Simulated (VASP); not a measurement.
The system is Ni.

```
CELL_PARAMETERS angstrom
0.00000 1.73500 1.73500
1.73500 0.00000 1.73500
1.73500 1.73500 0.00000
ATOMIC_POSITIONS crystal
Ni 0.00000 0.00000 0.00000
```

- Program: VASP 6.6.1
- Task: relaxation of cell and atoms
- Functional: PBE
- Potentials or basis: VASP PAW PBE potentials, recommended
- Cutoff: 230 eV
- k mesh: 20 × 20 × 20
- Occupations: methfessel-paxton, width 0.1 eV
- Spin: collinear spin, ferromagnetic start
- Starting moments: [0.7] μB

At the start: pressure -28.5 GPa; volume 10.45 Å³/atom.

**Question.** Where does the relaxation end?

**Answer.** After 7 steps the energy has fallen by 55.7 meV/atom and the volume is 9.83 Å³/atom (-5.9 %); space group Fm-3m (No. 225).

Step by step:
```tsv
step	energy change (eV)	largest force (eV/Å)	pressure (GPa)	volume (Å³)
1	0.0000	0.0000	-28.54	10.45
2	0.6771	0.0000	136.67	7.88
3	-0.0554	0.0000	-2.00	9.87
4	-0.0557	0.0000	-0.09	9.83
5	-0.0557	0.0000	0.50	9.82
6	-0.0556	0.0000	-1.34	9.86
7	-0.0557	0.0000	0.03	9.83
```

Final structure:
```xyz
1
Lattice="0.0000 1.7004 1.7004 1.7004 0.0000 1.7004 1.7004 1.7004 0.0000" Properties=species:S:1:pos:R:3 pbc="T T T"
Ni    0.0000    0.0000    0.0000
```

Cost: the PBE cell relaxation behind this took 42 s on one MPI rank of AMD EPYC 9R45 (Zen 5). The command was `mpirun -np 1 vasp_std > vasp.out`. The host was shared with other jobs.

Follow-up:

There is a fault in the input of the VASP run above. ENCUT = 230 eV lies below the default cutoff (ENMAX) of the Ni potential. An incomplete basis shows most in the stress, where it acts as a false pressure (Pulay stress), and so also in a relaxed cell. The usual choice for stresses is about 1.3 times the largest ENMAX.

The run was repeated with this line in the INCAR, and nothing else changed:

```
ENCUT = 360
```

|  | first run | second run |
| --- | --- | --- |
| relaxed volume per atom (Å³) | 9.83 | 10.86 |
| relaxed length of the first cell vector (Å) | 2.405 | 2.485 |

With the change the relaxed volume per atom grows by 1.03 Å³ (10 %). As far as this setting goes, the second run's values are the better ones. The other settings and the input cell are as before, and weren't tested.

Both runs used VASP 6.6.1, the later one in a build with local bug fixes that don't change this comparison. The second took 34 s on one core of an Intel Xeon 6975P-C, on a shared host.
